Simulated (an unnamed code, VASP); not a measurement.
# Cross-check of ZnMo (Mo-Zn stack, (111) layers) between VASP and the unnamed code, part 2 of 2

Aim: how closely do two programs agree when they are given the same cell, functional and k mesh? The cell is taken from a series of runs on this material, whose earlier steps may have relaxed, scaled, displaced or heated it; both programs get it as it stands.

VASP 6.6.1 and the unnamed code.

So far: The starting structure; the unnamed code: zone-centre phonons, PBE.

## Step 3: VASP: zone-centre phonons, PBE

Level of this step: PBE; plane waves and PAW (Mo_sv, Zn) (VASP).

The same cell, functional, mesh and smearing now go to VASP, with its own data sets.

Lines of VASP's logs that name or quote its potential files are left out.

Contents of INCAR:

```
SYSTEM = ZnMo
PREC = Accurate
ENCUT = 500
EDIFF = 1E-08
NELM = 120
ISMEAR = -1
SIGMA = 0.1
LREAL = .FALSE.
ALGO = Normal
GGA = PE
NBANDS = 19
LASPH = .TRUE.
LORBIT = 11
LWAVE = .FALSE.
LCHARG = .FALSE.
ISIF = 2
LDIPOL = .TRUE.
IDIPOL = 3
DIPOL = 0.5 0.5 0.234
LVHAR = .TRUE.
IBRION = 8
GGA_COMPAT = .FALSE.
NELMDL = -8
KPAR = 2
```

Contents of POSCAR:

```
ZnMo
1.0
    2.6411006077      0.0000000000      0.0000000000
   -1.3205503039      2.2872602202      0.0000000000
    0.0000000000      0.0000000000     28.3331198725
Mo Zn
1 1
Direct
    0.0000000000      0.0000000000      0.1918899658
    0.3333333333      0.6666666667      0.2763450912
```

Contents of KPOINTS:

```
Automatic mesh
0
Gamma
24 24 1
0 0 0
```

PAW data sets: Mo_sv and Zn (PBE family, release 64).

Run with:

```console
$ mpirun -np 2 vasp_std
```

Numbers of over 12 decimals in the logs are rounded to 6 here.

The program printed:

```text
[banner, memory and clock lines left out]
running    2 mpi-ranks, on    1 nodes
 distrk:  each k-point on    1 cores,    2 groups
 distr:  one band on    1 cores,    1 groups

 POSCAR found type information on POSCAR MoZn
 POSCAR found :  2 types and       2 ions
 LDA part: xc-table for (Slater+PW92), standard interpolation
 POSCAR, INCAR and KPOINTS ok, starting setup
 FFT: planning ... GRIDC
 FFT: planning ... GRID_SOFT
 FFT: planning ... GRID
 WAVECAR not read
 entering main loop
       N       E                     dE             d eps       ncg     rms          rms(c)
DAV:   1     0.198589718782E+03    0.19859E+03   -0.13321E+04  2974   0.113E+03
DAV:   2    -0.332823064649E+01   -0.20192E+03   -0.19754E+03  3049   0.299E+02
DAV:   3    -0.111656645825E+02   -0.78374E+01   -0.77027E+01  2874   0.701E+01
DAV:   4    -0.112784111405E+02   -0.11275E+00   -0.11077E+00  2873   0.762E+00
DAV:   5    -0.112801531297E+02   -0.17420E-02   -0.17412E-02  2771   0.851E-01
DAV:   6    -0.112801841795E+02   -0.31050E-04   -0.31050E-04  2978   0.120E-01
DAV:   7    -0.112801851127E+02   -0.93314E-06   -0.93283E-06  2958   0.194E-02
DAV:   8    -0.112801851502E+02   -0.37534E-07   -0.37950E-07  3023   0.352E-03    0.119E+01
DAV:   9    -0.106654908337E+02    0.61469E+00   -0.66990E+00  2924   0.381E+01    0.661E+00
DAV:  10    -0.109698096134E+02   -0.30432E+00   -0.10806E+01  3091   0.218E+01    0.288E+00
DAV:  11    -0.103686552785E+02    0.60115E+00   -0.62550E+00  2958   0.212E+01    0.103E+00
DAV:  12    -0.103466050049E+02    0.22050E-01   -0.29289E-01  2507   0.289E+00    0.443E-01
DAV:  13    -0.103455483387E+02    0.10567E-02   -0.22880E-02  2779   0.981E-01    0.182E-01
DAV:  14    -0.103450679456E+02    0.48039E-03   -0.32526E-03  2608   0.536E-01    0.486E-02
[...]
DAV:  23    -0.103452055040E+02   -0.66399E-05   -0.28130E-07  2058   0.153E-03    0.535E-04
DAV:  24    -0.103452074181E+02   -0.19140E-05   -0.49537E-08  2032   0.711E-04    0.300E-04
DAV:  25    -0.103452089967E+02   -0.15786E-05   -0.53564E-08  1956   0.453E-04    0.137E-04
DAV:  26    -0.103452093714E+02   -0.37476E-06   -0.98947E-09  2069   0.285E-04    0.612E-05
DAV:  27    -0.103452095413E+02   -0.16990E-06   -0.44876E-09  1829   0.173E-04    0.474E-05
DAV:  28    -0.103452095705E+02   -0.29133E-07   -0.12869E-10  1685   0.903E-05    0.169E-05
DAV:  29    -0.103452095826E+02   -0.12110E-07   -0.50450E-11  1530   0.563E-05    0.288E-05
DAV:  30    -0.103452095872E+02   -0.45861E-08    0.38241E-10  1550   0.329E-05
   1 F= -.10345210E+02 E0= -.10317487E+02  d E =-.554461E-01
 Linear response reoptimize wavefunctions to high precision
DAV:   1    -0.103452095896E+02   -0.24638E-08    0.42682E-10  1621   0.163E-05
DAV:   2    -0.103452095896E+02    0.00000E+00    0.46119E-10  1522   0.543E-06
 Linear response DOF=           4
 Linear response progress:
  Degree of freedom:   1/  4
       N       E                     dE             d eps       ncg     rms          rms(c)
RMM:   1    -0.699558491765E+00   -0.69956E+00    0.39410E+00 12113   0.175E+01
RMM:   2    -0.509177397745E+00    0.19038E+00   -0.27301E-01 18022   0.309E+00    0.159E-01
RMM:   3    -0.507256631220E+00    0.19208E-02   -0.11274E-02 22048   0.576E-01    0.657E-02
RMM:   4    -0.505789118974E+00    0.14675E-02   -0.13800E-03 26569   0.201E-01    0.309E-02
RMM:   5    -0.505149646407E+00    0.63947E-03   -0.25118E-04 26552   0.812E-02    0.692E-03
RMM:   6    -0.505309160731E+00   -0.15951E-03   -0.44653E-05 25524   0.294E-02    0.303E-03
RMM:   7    -0.505335730780E+00   -0.26570E-04   -0.11635E-05 26972   0.115E-02    0.272E-03
RMM:   8    -0.505321954603E+00    0.13776E-04   -0.64662E-06 27891   0.531E-03    0.323E-03
RMM:   9    -0.505430072410E+00   -0.10812E-03   -0.53669E-06 21765   0.530E-03    0.741E-04
RMM:  10    -0.505445159070E+00   -0.15087E-04   -0.25327E-06 25244   0.244E-03    0.211E-04
RMM:  11    -0.505445638094E+00   -0.47902E-06   -0.15003E-06 26916   0.920E-04    0.159E-04
RMM:  12    -0.505444806448E+00    0.83165E-06   -0.99391E-07 24507   0.457E-04    0.648E-05
RMM:  13    -0.505444610845E+00    0.19560E-06   -0.57395E-07 26637   0.271E-04    0.105E-05
RMM:  14    -0.505444494967E+00    0.11588E-06   -0.34393E-07 27062   0.139E-04    0.519E-06
RMM:  15    -0.505444612862E+00   -0.11790E-06   -0.22046E-07 27763   0.754E-05    0.319E-06
RMM:  16    -0.505444692925E+00   -0.80062E-07   -0.12843E-07 26375   0.469E-05    0.225E-06
RMM:  17    -0.505444758220E+00   -0.65295E-07   -0.82665E-08 23403   0.312E-05    0.125E-06
RMM:  18    -0.505444802360E+00   -0.44140E-07   -0.53680E-08 22014   0.213E-05    0.674E-07
RMM:  19    -0.505444823485E+00   -0.21125E-07   -0.32087E-08 20240   0.153E-05    0.223E-07
RMM:  20    -0.505444820716E+00    0.27691E-08   -0.19459E-08 16914   0.113E-05    0.229E-07
 first order change of Fermi-energy   0.40607E-03
 force on displaced ion       1 direction 1 :  -0.865   0.000  -0.000
 Linear response progress:
  Degree of freedom:   2/  4
       N       E                     dE             d eps       ncg     rms          rms(c)
RMM:   1    -0.993792714472E+00   -0.99379E+00    0.41310E+00  3077   0.177E+01
RMM:   2    -0.883337744280E+00    0.11045E+00   -0.33244E-01  4543   0.356E+00    0.762E-01
RMM:   3    -0.889448745534E+00   -0.61110E-02   -0.25230E-01  4061   0.253E+00    0.123E+00
RMM:   4    -0.809446523296E+00    0.80002E-01   -0.47951E-02  4277   0.154E+00    0.190E-01
RMM:   5    -0.809045081371E+00    0.40144E-03   -0.93671E-03  4499   0.540E-01    0.674E-02
RMM:   6    -0.809487483310E+00   -0.44240E-03   -0.12175E-03  5141   0.192E-01    0.411E-02
RMM:   7    -0.810084776578E+00   -0.59729E-03   -0.32586E-04  5109   0.944E-02    0.183E-02
RMM:   8    -0.810440776044E+00   -0.35600E-03   -0.96299E-05  5681   0.429E-02    0.121E-02
RMM:   9    -0.810771061608E+00   -0.33029E-03   -0.52649E-05  4209   0.343E-02    0.109E-02
RMM:  10    -0.810814220705E+00   -0.43159E-04   -0.10093E-05  4065   0.221E-02    0.272E-03
RMM:  11    -0.810903457788E+00   -0.89237E-04   -0.14600E-05  4595   0.138E-02    0.238E-03
RMM:  12    -0.810909516902E+00   -0.60591E-05   -0.26878E-06  3946   0.931E-03    0.211E-03
RMM:  13    -0.810902697689E+00    0.68192E-05   -0.28388E-06  4179   0.509E-03    0.768E-04
RMM:  14    -0.810894434196E+00    0.82635E-05   -0.14202E-06  4767   0.268E-03    0.954E-04
[...]
RMM:  19    -0.810858357090E+00   -0.11699E-06    0.39527E-08  4703   0.145E-04    0.527E-05
RMM:  20    -0.810859268205E+00   -0.91112E-06    0.25700E-08  4417   0.928E-05    0.129E-05
RMM:  21    -0.810861286488E+00   -0.20183E-05    0.17377E-08  4192   0.654E-05    0.209E-05
RMM:  22    -0.810862603012E+00   -0.13165E-05    0.79809E-09  4116   0.457E-05    0.727E-06
RMM:  23    -0.810863778592E+00   -0.11756E-05    0.29533E-09  4306   0.304E-05    0.272E-06
RMM:  24    -0.810864057940E+00   -0.27935E-06    0.24201E-09  5228   0.156E-05    0.231E-06
RMM:  25    -0.810864114218E+00   -0.56278E-07    0.37055E-09  4370   0.129E-05    0.513E-07
RMM:  26    -0.810864112274E+00    0.19449E-08    0.16803E-09  4453   0.916E-06    0.246E-07
 first order change of Fermi-energy  -0.18004E+01
 force on displaced ion       1 direction 3 :   0.000  -0.000 -63.566
 Linear response progress:
  Degree of freedom:   3/  4
       N       E                     dE             d eps       ncg     rms          rms(c)
RMM:   1    -0.200369850602E+00   -0.20037E+00   -0.30645E-03 15143   0.184E+00
RMM:   2    -0.200069056775E+00    0.30079E-03   -0.18013E-03 18056   0.267E-01    0.452E-02
RMM:   3    -0.199682172212E+00    0.38688E-03   -0.37127E-05 18511   0.353E-02    0.265E-02
RMM:   4    -0.199222413030E+00    0.45976E-03   -0.36835E-05 19618   0.368E-02    0.286E-03
RMM:   5    -0.199229322565E+00   -0.69095E-05   -0.82462E-07 20357   0.477E-03    0.150E-03
RMM:   6    -0.199221302766E+00    0.80198E-05   -0.13391E-07 21206   0.215E-03    0.292E-04
RMM:   7    -0.199221187527E+00    0.11524E-06   -0.21398E-08 18739   0.653E-04    0.139E-04
RMM:   8    -0.199221273441E+00   -0.85914E-07   -0.11306E-08 21351   0.290E-04    0.508E-05
RMM:   9    -0.199220824439E+00    0.44900E-06   -0.82215E-09 21438   0.108E-04    0.154E-05
RMM:  10    -0.199220758432E+00    0.66006E-07   -0.68949E-09 20926   0.380E-05    0.531E-06
RMM:  11    -0.199220745123E+00    0.13309E-07   -0.41168E-09 21294   0.187E-05    0.150E-06
RMM:  12    -0.199220747988E+00   -0.28648E-08   -0.27109E-09 17709   0.834E-06    0.664E-07
 first order change of Fermi-energy  -0.46896E-04
 force on displaced ion       2 direction 1 :  -0.907   0.000  -0.000
 Linear response progress:
  Degree of freedom:   4/  4
       N       E                     dE             d eps       ncg     rms          rms(c)
RMM:   1    -0.259933816455E+00   -0.25993E+00    0.63801E-01  4205   0.399E+00
RMM:   2    -0.285846865025E+00   -0.25913E-01   -0.28209E-02  3966   0.963E-01    0.685E-01
RMM:   3    -0.278770191137E+00    0.70767E-02   -0.15953E-01  4039   0.186E+00    0.101E+00
RMM:   4    -0.224798288271E+00    0.53972E-01   -0.31998E-02  3485   0.130E+00    0.105E-01
RMM:   5    -0.224552150094E+00    0.24614E-03   -0.48612E-03  3921   0.290E-01    0.975E-02
RMM:   6    -0.224547935818E+00    0.42143E-05   -0.53694E-04  4103   0.793E-02    0.736E-02
RMM:   7    -0.224719142022E+00   -0.17121E-03   -0.27063E-04  3955   0.965E-02    0.287E-02
RMM:   8    -0.224747437178E+00   -0.28295E-04   -0.76475E-05  4140   0.331E-02    0.139E-02
RMM:   9    -0.224861226946E+00   -0.11379E-03   -0.53323E-05  3798   0.306E-02    0.170E-02
RMM:  10    -0.224899452449E+00   -0.38226E-04   -0.11296E-05  4043   0.198E-02    0.344E-03
RMM:  11    -0.224897393940E+00    0.20585E-05   -0.92486E-06  3956   0.104E-02    0.252E-03
RMM:  12    -0.224908878118E+00   -0.11484E-04   -0.35313E-06  4097   0.393E-03    0.118E-03
RMM:  13    -0.224910042745E+00   -0.11646E-05   -0.38229E-06  4387   0.273E-03    0.916E-04
RMM:  14    -0.224910206303E+00   -0.16356E-06   -0.43522E-07  3978   0.162E-03    0.336E-04
[...]
RMM:  18    -0.224907327814E+00    0.53468E-06    0.20603E-08  4544   0.132E-04    0.675E-05
RMM:  19    -0.224907466920E+00   -0.13911E-06    0.19665E-08  3966   0.112E-04    0.121E-05
RMM:  20    -0.224907679190E+00   -0.21227E-06    0.11555E-08  4490   0.540E-05    0.106E-05
RMM:  21    -0.224907840324E+00   -0.16113E-06    0.81959E-09  4070   0.299E-05    0.127E-05
RMM:  22    -0.224908049855E+00   -0.20953E-06    0.61092E-09  4058   0.302E-05    0.806E-06
RMM:  23    -0.224908118363E+00   -0.68508E-07    0.38884E-09  4478   0.138E-05    0.412E-06
RMM:  24    -0.224908134261E+00   -0.15898E-07    0.33928E-09  4155   0.107E-05    0.658E-07
RMM:  25    -0.224908134070E+00    0.19141E-09    0.25883E-09  3747   0.560E-06    0.423E-07
 first order change of Fermi-energy  -0.15998E+01
 force on displaced ion       2 direction 3 :  -0.000   0.000  48.021
 Linear response finished
```

OUTCAR, selected parts (step 3):

```text
ion  position               nearest neighbor table
   1  0.000  0.000  0.192-   2 2.84   2 2.84   2 2.84
   2  0.333  0.667  0.276-   1 2.84   1 2.84   1 2.84

  LATTYP: Found a hexagonal cell.
 ALAT       =     2.6411006077
 C/A-ratio  =    10.7277700024

 Subroutine GETGRP returns: Found  6 space group operations
 (whereof  6 operations were pure point group operations)

The static configuration has the point symmetry C_3v.

 Found     61 irreducible k-points:

   k-points           NKPTS =     61   k-points in BZ     NKDIM =     61   number of bands    NBANDS=     19

   dimension x,y,z NGX =    20 NGY =   20 NGZ =  210
   dimension x,y,z NGXF=    40 NGYF=   40 NGZF=  420

   ENCUT  =  500.0 eV  36.75 Ry    6.06 a.u.   4.82  4.82 51.66*2*pi/ulx,y,z

   NELECT =      26.0000    total number of electrons

 k-points in reciprocal lattice and weights: Automatic mesh
   0.00000000  0.00000000  0.00000000       0.002
   0.04166667 -0.00000000  0.00000000       0.010
   0.08333333  0.00000000  0.00000000       0.010
   0.12500000  0.00000000  0.00000000       0.010
   0.16666667  0.00000000  0.00000000       0.010
   0.20833333 -0.00000000  0.00000000       0.010
   0.25000000  0.00000000  0.00000000       0.010
   0.29166667 -0.00000000  0.00000000       0.010
   0.33333333  0.00000000  0.00000000       0.010
[...]
0.33333333  0.29166667  0.00000000       0.021
   0.33333333  0.33333333  0.00000000       0.003

 dipolmoment           0.000000      0.000000     -0.022680 electrons x Angstroem

 average (electrostatic) potential at core
       1 -84.1679       2 -42.4224

  Total        0.0455715      0.0455715      0.1191482     -0.0000000      0.0000000      0.0000000
  in kB        0.4265881      0.4265881      1.1153293     -0.0000000      0.0000000      0.0000000
  external PRESSURE =       0.6561685 kB  Pullay stress =       0.0000000 kB

  energy-cutoff  :      500.00
  volume of cell :      171.16
      direct lattice vectors                 reciprocal lattice vectors
     2.641100608  0.000000000  0.000000000     0.378630029  0.218602149  0.000000000
    -1.320550304  2.287260220  0.000000000     0.000000000  0.437204298  0.000000000
     0.000000000  0.000000000 28.333119872     0.000000000  0.000000000  0.035294384

 POSITION                                       TOTAL-FORCE (eV/Angst)
 -----------------------------------------------------------------------------------
      0.00000      0.00000      5.43684        -0.000000      0.000000     -0.052032
     -0.00000      1.52484      7.82972         0.000000      0.000000      0.052032
 -----------------------------------------------------------------------------------
    total drift:                               -0.000003      0.000001     -0.001294

 Eigenvectors and eigenvalues of the dynamical matrix
 ----------------------------------------------------

   1 f  =   12.790881 THz    80.367477 2PiTHz  426.657871 cm-1    52.898810 meV
             X         Y         Z           dx          dy          dz
      0.000000  0.000000  5.436841    -0.000000    0.000000    0.997566
     -0.000000  1.524840  7.829719     0.000000   -0.000000   -0.069732

   2 f  =    2.365456 THz    14.862601 2PiTHz   78.903131 cm-1     9.782737 meV
             X         Y         Z           dx          dy          dz
      0.000000  0.000000  5.436841    -0.515860    0.357688   -0.000000
     -0.000000  1.524840  7.829719     0.639695   -0.443553    0.000000

   3 f  =    2.365456 THz    14.862601 2PiTHz   78.903131 cm-1     9.782737 meV
             X         Y         Z           dx          dy          dz
      0.000000  0.000000  5.436841    -0.357688   -0.515860    0.000000
     -0.000000  1.524840  7.829719     0.443553    0.639695   -0.000000

   4 f/i=    0.027205 THz     0.170935 2PiTHz    0.907464 cm-1     0.112511 meV
             X         Y         Z           dx          dy          dz
      0.000000  0.000000  5.436841     0.458082    0.629372    0.000000
     -0.000000  1.524840  7.829719     0.369404    0.507536   -0.000000

   5 f/i=    0.027205 THz     0.170935 2PiTHz    0.907464 cm-1     0.112511 meV
             X         Y         Z           dx          dy          dz
      0.000000  0.000000  5.436841    -0.629372    0.458082    0.000000
     -0.000000  1.524840  7.829719    -0.507536    0.369404   -0.000000

   6 f/i=   13.459567 THz    84.568953 2PiTHz  448.962826 cm-1    55.664271 meV
             X         Y         Z           dx          dy          dz
      0.000000  0.000000  5.436841     0.000000    0.000000    0.069732
     -0.000000  1.524840  7.829719     0.000000    0.000000    0.997566

 ELASTIC MODULI CONTR FROM IONIC RELAXATION (kBar)
 Direction    XX          YY          ZZ          XY          YZ          ZX
 --------------------------------------------------------------------------------
 XX       -2681.7658  -2678.9440  -2619.1732      0.0000      8.1611     -0.0000
 YY       -2678.9440  -2681.7658  -2619.1732      0.0000     -8.1611      0.0000
 ZZ       -2619.1732  -2619.1732  -2559.3881      0.0000      0.0000     -0.0000
 XY           0.0000      0.0000      0.0000     -1.4109      0.0000      5.1148
 YZ           8.1611     -8.1611      0.0000      0.0000    -47.2058      0.0000
 ZX          -0.0000      0.0000     -0.0000      5.1148      0.0000    -18.5415
 --------------------------------------------------------------------------------

 vacuum level on the upper side and lower side of the slab         2.000         2.680
```

Energies printed during the response cycles are not total energies of the cell.

## Step 4: Comparison

Known differences besides the potentials themselves: the unnamed code cuts the interaction across the vacuum, VASP repeats the sheet with a dipole correction (LDIPOL); the cutoff is 420 eV in the unnamed code and 500 eV in VASP. Total energies have different zeros and are not compared.

Both answers:

| quantity | unnamed code | VASP | difference |
| --- | --- | --- | --- |
| frequency 1 of the sorted lists (cm⁻¹) | 0.0 | -449.0 | +449.0 |

That frequency is where the two lists differ most. Here are all the zone-centre modes by rising frequency (cm⁻¹; imaginary ones negative). Three are rigid translations and should lie at zero:

| program | modes |
| --- | --- |
| unnamed code | 0.0, 0.0, 0.0, 78.0, 78.0, 153.1 |
| VASP | -449.0, -0.9, -0.9, 78.9, 78.9, 426.7 |

Not compared: the zone-centre modes one by one (VASP has an acoustic mode far from zero). Where the cell holds vacuum, a pressure given here is an average over it and none of the material.

## Step 5: Outcome

| Quantity | Value |
| --- | --- |
| difference in frequency 1 of the sorted lists (zone-centre phonons, PBE) | 449 cm⁻¹ |

In words: The difference in frequency 1 of the sorted lists is 449 cm⁻¹ (zone-centre phonons, PBE). What causes the difference of the zone-centre phonons, PBE pair stays open here. How closely two codes agree says nothing of how well the functional describes the real material.

## Going back: the dipole correction in a response run

The input of VASP's phonon run in step 3 combines linear response (IBRION = 8) with the dipole correction (LDIPOL). VASP doesn't warn of that, but in this version the combination can spoil the modes that move atoms along the normal. The modes show it: a free slab can be moved in any direction at no cost, so three of them must be zero, yet only two lie within 10 cm⁻¹ of zero.

The rerun leaves the dipole correction out. Changes to INCAR:

```diff
-LDIPOL = .TRUE.
-IDIPOL = 3
-DIPOL = 0.5 0.5 0.234
-LVHAR = .TRUE.
-KPAR = 2
+KPAR = 8
```

KPAR shares the k points among the ranks. Before and after:

| run | LDIPOL |
| --- | --- |
| first run | on |
| rerun | off |
| finite displacements | on |

The modes in cm⁻¹, with imaginary ones negative and each column sorted, so that a row need not be the same vibration throughout:

| no. | first run | rerun | finite displacements | unnamed code, unchanged |
| --- | --- | --- | --- | --- |
| 1 | -449.0 | -1.1 | -0.9 | 0.0 |
| 2 | -0.9 | -0.9 | -0.9 | 0.0 |
| 3 | -0.9 | -0.9 | -0.5 | 0.0 |
| 4 | 78.9 | 78.9 | 79.1 | 78.0 |
| 5 | 78.9 | 78.9 | 79.1 | 78.0 |
| 6 | 426.7 | 156.1 | 155.3 | 153.1 |

Finite displacements (IBRION = 6) are an independent check, and do work with the dipole correction. Row by row, the rerun and that check differ by at most 0.9 cm⁻¹. The first run was on 2 MPI ranks of Intel Xeon Platinum 8488C (Sapphire Rapids), shared host. The new runs used another build of VASP 6.6.1, on 8 MPI ranks of AMD EPYC (Zen 3) in a virtual machine, shared host.

Row by row, the first run and the rerun differ most at no. 1 (-449.0 against -1.1 cm⁻¹) and no. 6 (426.7 against 156.1 cm⁻¹). Row by row, the rerun and the unnamed code differ by at most 3.0 cm⁻¹. These values supersede the first ones. Other numbers and conclusions above still rest on the first settings, and may be off too.

[Lines on the potential files, build, host, timing and source positions are cut from VASP's logs without a mark.]

[Logs are printed without paths, hosts, clocks, repeated set-up lines and the standing remarks that a program may print on its own settings, such as how far it seeks lower states.]

[Hosts, paths, dates, database ids (printed as entryN), source tags and the programs' standing remarks are cut or masked in the printed files.]

[VASP runs that did not converge can be left out without a line of their own.]
